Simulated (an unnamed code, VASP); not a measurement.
**Si24O47 (V_O) in two plane-wave programs**

Wanted: the spread between two codes on one cell, functional and k mesh. The cell is taken from a series of runs on this material, whose earlier steps may have relaxed, scaled, displaced or heated it; both programs get it as it stands.

Program: the unnamed code. Level of theory: plane waves, with VASP 6.6.1 beside it; single point at HSE06 form with 40 % exact exchange with an exact-exchange share of 0.4. Results are calculated unless marked as measured.

## (1) The structure

The cell holds 71 atoms: 24 Si and 47 O. Its edges and angles: a = 9.897 Å, b = 9.897 Å, c = 10.883 Å, α = 90.0°, β = 90.0°, γ = 120.0°. It derives from SiO2 (SiO2 (P3_121)). Nearest the centre at fractional (0.294, 0.427, 0.559): Si12 at 1.24 Å, Si4 at 1.41 Å, O45 at 2.14 Å, O30 at 2.41 Å, O46 at 2.45 Å, O25 at 2.46 Å, O32 at 2.55 Å, O33 at 2.70 Å.

As a file:

```xyz
71
Lattice="9.8968 0.0000 0.0000 -4.9484 8.5709 0.0000 0.0000 0.0000 10.8826" Properties=species:S:1:pos:R:3 pbc="T T T"
Si    1.3087    2.2348   10.8798
Si    8.6887    2.0547    3.6629
Si   -2.6047    8.5486    1.8235
Si    1.2348    2.4022    5.6262
Si   -1.1670    2.0274    9.0434
Si   -2.5653    8.5079    7.2897
Si   -1.1371    6.5391   10.8731
Si    6.2656    6.2811    3.6308
Si   -0.1104    4.2878    1.8200
Si   -1.0750    6.4542    5.3821
Si    6.2301    6.3212    9.1049
Si    0.1256    4.0241    7.0718
Si    6.2776    2.3467   10.8643
Si    3.6256    2.1072    3.6839
Si    7.3368    0.0626    1.7811
Si    6.1557    2.2757    5.4649
Si    3.7954    2.0079    9.0708
Si    2.3197    8.5703    7.2540
Si    3.7647    6.5666    0.0023
Si    1.3406    6.3746    3.5683
Si    4.7581    4.3066    1.8237
Si    3.7996    6.5944    5.4434
Si    1.3498    6.2071    8.9772
Si    4.7679    4.3110    7.2795
O     0.1675    1.9020    4.4918
O     0.8298    3.6247    0.6764
O    -1.0573    3.1630    2.4898
O     1.3786    1.0672    1.1163
O     3.1162    0.6961    3.0600
O     2.6062    2.7435    4.7916
O     0.2756    1.7579    9.7263
O    -0.9838    3.0731    7.8144
O     1.5293    1.1080    6.5764
O     3.3300    0.5915    8.4373
O     2.7680    2.4892   10.2279
O    -2.1663    6.0191    4.2634
O    -1.5700    7.9356    0.7155
O    -3.5385    7.3731    2.4341
O    -1.0662    5.4040    1.1462
O     0.8242    4.9589    2.9680
O     0.2934    6.9442    4.6662
O    -2.2001    6.0830    9.7376
O    -1.6220    7.7008    6.2515
O    -3.6127    7.4679    7.9596
O    -0.7452    5.1404    6.2692
O     0.9758    4.7976    8.2471
O     0.2949    6.6686   10.1259
O     5.0387    1.7897    4.4019
O     5.7018    3.7119    0.6400
O     3.8078    3.1577    2.4582
O     6.4167    1.2437    1.1657
O     8.2900    0.6399    2.9664
O     7.5451    2.5327    4.6946
O     5.2626    1.7991    9.7216
O     5.7315    3.6845    6.1399
O     3.8270    3.1461    7.9069
O     6.3101    1.1375    6.6127
O     8.1546    0.6272    8.4609
O     7.7140    2.6344   10.1623
O     2.7778    6.1208    4.2724
O     3.2778    7.9954    0.5881
O     1.4339    7.4720    2.3819
O     3.8096    5.4668    1.1990
O     5.6981    4.8970    3.0081
O     5.2719    6.8132    4.8029
O     2.7947    6.0330    9.6964
O     3.3077    7.9936    6.0978
O     1.4038    7.3706    7.8438
O     3.8308    5.4510    6.6034
O     5.6977    4.9377    8.4515
O     5.2464    6.8056   10.2901
```

## (2) VASP: single point, HSE06 form with 40 % exact exchange with an exact-exchange share of 0.4

With cell and atoms fixed, the geometry can't cause a difference; cores, projectors, grids and the points listed under the comparison can.

Lines of VASP's logs that name or quote its potential files are left out.

The run reads the wave functions of an earlier VASP run, which isn't shown here.

The input, INCAR:

```
SYSTEM = Si24O47
PREC = Accurate
ENCUT = 520
EDIFF = 1E-06
NELM = 100
ISMEAR = 0
SIGMA = 0.01
LREAL = Auto
ALGO = Normal
LHFCALC = .TRUE.
AEXX = 0.4
GGA = PE
HFSCREEN = 0.208
LASPH = .TRUE.
NBANDS = 238
PRECFOCK = Fast
LORBIT = 11
LWAVE = .FALSE.
LCHARG = .FALSE.
ISIF = 2
ISYM = 0
```

The input, POSCAR:

```
Si24O47
1.0
    9.8968274618      0.0000000000      0.0000000000
   -4.9484137309      8.5709039988      0.0000000000
    0.0000000000      0.0000000000     10.8826433342
Si O
24 47
Direct
    0.2626000000      0.2607400000      0.9997400000
    0.9977900000      0.2397300000      0.3365800000
    0.2355100000      0.9974000000      0.1675600000
    0.2649000000      0.2802700000      0.5169900000
    0.0003500000      0.2365400000      0.8309900000
    0.2371200000      0.9926500000      0.6698500000
    0.2665700000      0.7629400000      0.9991200000
    0.9995100000      0.7328400000      0.3336300000
    0.2389800000      0.5002700000      0.1672400000
    0.2679000000      0.7530400000      0.4945600000
    0.9982600000      0.7375200000      0.8366400000
    0.2474500000      0.4695100000      0.6498200000
    0.7712000000      0.2738000000      0.9983100000
    0.4892700000      0.2458600000      0.3385100000
    0.7449800000      0.0073000000      0.1636600000
    0.7547400000      0.2655100000      0.5021700000
    0.5006300000      0.2342700000      0.8335100000
    0.7343500000      0.9999300000      0.6665700000
    0.7634700000      0.7661500000      0.0002100000
    0.5073300000      0.7437500000      0.3278900000
    0.7320100000      0.5024700000      0.1675800000
    0.7686200000      0.7693900000      0.5001900000
    0.4984900000      0.7242100000      0.8249100000
    0.7332500000      0.5029800000      0.6689100000
    0.1278800000      0.2219100000      0.4127500000
    0.2953000000      0.4229100000      0.0621500000
    0.0776900000      0.3690400000      0.2287900000
    0.2015500000      0.1245100000      0.1025800000
    0.3554800000      0.0812200000      0.2811800000
    0.4233900000      0.3201000000      0.4403000000
    0.1304000000      0.2051000000      0.8937400000
    0.0798700000      0.3585500000      0.7180600000
    0.2191600000      0.1292700000      0.6043000000
    0.3709800000      0.0690100000      0.7753000000
    0.4249000000      0.2904300000      0.9398400000
    0.1322500000      0.7022700000      0.3917600000
    0.3043000000      0.9258800000      0.0657500000
    0.0725900000      0.8602500000      0.2236700000
    0.2075200000      0.6305100000      0.1053200000
    0.3725600000      0.5785700000      0.2727300000
    0.4347500000      0.8102100000      0.4287700000
    0.1325600000      0.7097300000      0.8947800000
    0.2853500000      0.8984800000      0.5744500000
    0.0706200000      0.8713100000      0.7314000000
    0.2245800000      0.5997500000      0.5760700000
    0.3784800000      0.5597600000      0.7578200000
    0.4188200000      0.7780500000      0.9304600000
    0.6135300000      0.2088100000      0.4044900000
    0.7926600000      0.4330800000      0.0588100000
    0.5689600000      0.3684200000      0.2258800000
    0.7209100000      0.1451100000      0.1071200000
    0.8749700000      0.0746600000      0.2725800000
    0.9101300000      0.2955000000      0.4313800000
    0.6367000000      0.2099100000      0.8933100000
    0.7940700000      0.4298800000      0.5641900000
    0.5702200000      0.3670700000      0.7265600000
    0.7039500000      0.1327200000      0.6076400000
    0.8605500000      0.0731800000      0.7774700000
    0.9331200000      0.3073600000      0.9338100000
    0.6377500000      0.7141400000      0.3925900000
    0.7976200000      0.9328500000      0.0540400000
    0.5807800000      0.8717900000      0.2188700000
    0.7038500000      0.6378300000      0.1101800000
    0.8614300000      0.5713500000      0.2764100000
    0.9301500000      0.7949200000      0.4413400000
    0.6343300000      0.7038900000      0.8910000000
    0.8005400000      0.9326400000      0.5603200000
    0.5718200000      0.8599600000      0.7207600000
    0.7050700000      0.6359900000      0.6067800000
    0.8637600000      0.5761000000      0.7766000000
    0.9271300000      0.7940400000      0.9455500000
```

The input, KPOINTS:

```
Automatic mesh
0
Gamma
1 1 1
0.25 0.25 0.25
```

PAW data sets: Si and O (PBE family, release 64).

The run is started by

```
$ export OMP_NUM_THREADS=3
$ mpirun -np 1 vasp_std
```

Numbers of over 12 decimals in the logs are rounded to 6 here.

What it wrote:

```text
[banner, memory and clock lines left out]
running    1 mpi-ranks, on    1 nodes
[...]
Offloading initialized ...    1 GPUs detected
[...]
LDA part: xc-table for (Slater+PW92), standard interpolation
|                                                                             |
|           W    W    AA    RRRRR   N    N  II  N    N   GGGG   !!!           |
|           W    W   A  A   R    R  NN   N  II  NN   N  G    G  !!!           |
|           W    W  A    A  R    R  N N  N  II  N N  N  G       !!!           |
|           W WW W  AAAAAA  RRRRR   N  N N  II  N  N N  G  GGG   !            |
|           WW  WW  A    A  R   R   N   NN  II  N   NN  G    G                |
|           W    W  A    A  R    R  N    N  II  N    N   GGGG   !!!           |
|                                                                             |
|     Your generating k-point grid is not commensurate with the symmetry      |
|     of the lattice. This can cause slow convergence with respect to         |
|     k-points for HF-type calculations.                                      |
[...]
|      ) and/or shift your grid to Gamma (G) (e.g. required for               |
|        hexagonal, fcc, and fcc-orthorhombic lattices).                      |
|      ) and/or set KBLOWUP = .FALSE.                                         |
|                                                                             |

 found WAVECAR, reading the header
 POSCAR, INCAR and KPOINTS ok, starting setup
[...]
reading WAVECAR
 the WAVECAR file was read successfully
 initial charge from wavefunction
 entering main loop
       N       E                     dE             d eps       ncg     rms          rms(c)
DAV:   1    -0.765044889521E+03   -0.76504E+03   -0.27938E+01  3210   0.139E+01    0.253E+01
DAV:   2    -0.765428259146E+03   -0.38337E+00   -0.13572E+00  3312   0.235E+00    0.194E+01
DAV:   3    -0.765322302902E+03    0.10596E+00   -0.82722E-02  3240   0.610E-01    0.118E+01
DAV:   4    -0.765293595723E+03    0.28707E-01   -0.52763E-02  3184   0.427E-01    0.674E+00
[...]
DAV:  10    -0.765283263509E+03    0.16197E-04   -0.18406E-05  3248   0.108E-02    0.217E-01
DAV:  11    -0.765283261473E+03    0.20361E-05   -0.59687E-06  3090   0.719E-03    0.122E-01
DAV:  12    -0.765283262335E+03   -0.86235E-06   -0.20215E-06  2096   0.489E-03
   1 F= -.76528326E+03 E0= -.76528326E+03  d E =-.373212E-26
```

OUTCAR, selected parts (step 2):

```text
 POSITION                                       TOTAL-FORCE (eV/Angst)
 -----------------------------------------------------------------------------------
      1.30866      2.23478     10.87981         0.014880      0.009541      0.006570
      8.68867      2.05470      3.66288         0.029384      0.000549      0.041766
     -2.60475      8.54862      1.82350        -0.097967      0.014624      0.042733
      1.23478      2.40217      5.62622         0.139406     -0.492238     -0.290363
     -1.16703      2.02736      9.04337         0.029621     -0.005296     -0.028823
     -2.56531      8.50791      7.28974        -0.035911      0.002161     -0.046178
     -1.13715      6.53909     10.87307         0.035872     -0.038917     -0.024142
      6.26558      6.28110      3.63078         0.034073     -0.043673     -0.003640
     -0.11040      4.28777      1.82001        -0.065584     -0.014371     -0.012280
     -1.07499      6.45423      5.38212         0.005167      0.016928      0.026540
      6.23005      6.32121      9.10485         0.018181     -0.019472      0.038122
      0.12564      4.02413      7.07176        -0.435645      0.260143      0.311554
      6.27756      2.34671     10.86425         0.006645      0.035026      0.005731
      3.62560      2.10724      3.68388         0.060042     -0.055501     -0.023557
[...]
-----------------------------------------------------------------------------------
    total drift:                               -0.001731      0.002761     -0.037998

  FREE ENERGIE OF THE ION-ELECTRON SYSTEM (eV)
  ---------------------------------------------------
  free  energy   TOTEN  =      -765.2832623350 eV

  energy  without entropy=     -765.2832623350  energy(sigma->0) =     -765.28326233

[... 2 further parts left out ...]
[key lines of the parts left out:]
E-fermi :  -0.1969
```

The run ends at a pressure of -6.09 GPa, with forces up to 0.60 eV/Å.

## A fault in the set-up: the electronic cycle stopped too early and VASP summed other k points than those typed

The electronic cycle of VASP's single point in step 2 ended like this:

```text
DAV:  10    -0.765283263509E+03    0.16197E-04   -0.18406E-05  3248   0.108E-02    0.217E-01
DAV:  11    -0.765283261473E+03    0.20361E-05   -0.59687E-06  3090   0.719E-03    0.122E-01
DAV:  12    -0.765283262335E+03   -0.86235E-06   -0.20215E-06  2096   0.489E-03
```

It met EDIFF = 1e-06 eV while the density's residual, rms(c) in the last column, was still 0.012. EDIFF only tests the change in energy from one step to the next, and that can pause while the density is still moving.

The log of the same run has this warning:

```text
 -----------------------------------------------------------------------------
|                                                                             |
|           W    W    AA    RRRRR   N    N  II  N    N   GGGG   !!!           |
|           W    W   A  A   R    R  NN   N  II  NN   N  G    G  !!!           |
|           W    W  A    A  R    R  N N  N  II  N N  N  G       !!!           |
|           W WW W  AAAAAA  RRRRR   N  N N  II  N  N N  G  GGG   !            |
|           WW  WW  A    A  R   R   N   NN  II  N   NN  G    G                |
|           W    W  A    A  R    R  N    N  II  N    N   GGGG   !!!           |
|                                                                             |
|     Your generating k-point grid is not commensurate with the symmetry      |
|     of the lattice. This can cause slow convergence with respect to         |
|     k-points for HF-type calculations.                                      |
|     Suggested SOLUTIONS:                                                    |
|      ) If not already the case, use automatic k-point generation,           |
|      ) and/or shift your grid to Gamma (G) (e.g. required for               |
|        hexagonal, fcc, and fcc-orthorhombic lattices).                      |
|      ) and/or set KBLOWUP = .FALSE.                                         |
|                                                                             |
 -----------------------------------------------------------------------------
```

KPOINTS asks for a 1×1×1 mesh shifted by a quarter step, which is 1 point. The lattice's rotations don't map that mesh onto itself, and even with ISYM = 0 VASP adds its images, so it ran on 6 points. The two programs therefore didn't have the same mesh.

The rerun has a tighter EDIFF and sets ISYM = -1, which keeps the points as typed. It starts from fresh semilocal orbitals, as the first run did. Changes to INCAR:

```diff
-EDIFF = 1E-06
+EDIFF = 1E-09
-NELM = 100
+NELM = 300
-ISYM = 0
+ISYM = -1
```

VASP rounds the bands to 256 for these ranks. Started by `mpirun -np 32 vasp_std`, it ends with:

```text
DAV:  25    -0.765618407106E+03   -0.24547E-08   -0.33667E-10   448   0.849E-05    0.715E-05
DAV:  26    -0.765618407108E+03   -0.22774E-08    0.15314E-10   384   0.675E-05    0.500E-05
DAV:  27    -0.765618407108E+03    0.20827E-09   -0.11776E-10   352   0.547E-05
   1 F= -.76561841E+03 E0= -.76561841E+03  d E =-.553163E-15
```

Before and after:

| run | EDIFF (eV) | last rms(c) | k points | energy (eV) | pressure (GPa) | largest force (eV/Å) |
| --- | --- | --- | --- | --- | --- | --- |
| first run | 1e-06 | 1.2e-02 | 6 | -765.2833 | -6.09 | 0.595 |
| test | 1e-08 | 2.5e-05 | 1 | -765.6184 | -6.22 | 0.596 |
| rerun | 1e-09 | 5.0e-06 | 1 | -765.6184 | -6.22 | 0.596 |

The last two rows agree within 0.0001 eV, 0.01 GPa and 0.001 eV/Å, so these results are converged in these settings to about that. The warning on the mesh is gone from the rerun's log. The first run was on 1 × NVIDIA H100 80GB HBM3 (shared with other runs) with 1 MPI rank × 3 threads of AMD EPYC 7R13 (Zen 3), shared host. The new runs used another build of VASP 6.6.1, on 32 MPI ranks of AMD EPYC (Zen 4) in a virtual machine, shared host.

The energy goes from -765.2833 to -765.6184 eV. Single force components change by up to 0.010 eV/Å. The rerun's values are the ones to compare with the unnamed code's, although the first run had more k points.

[end of part 1 of 2]

[Lines on the potential files, build, host, timing and source positions are cut from VASP's logs without a mark.]

[Logs are printed without paths, hosts, clocks, repeated set-up lines and the standing remarks that a program may print on its own settings, such as how far it seeks lower states.]

[Hosts, paths, dates, database ids (printed as entryN), source tags and the programs' standing remarks are cut or masked in the printed files.]
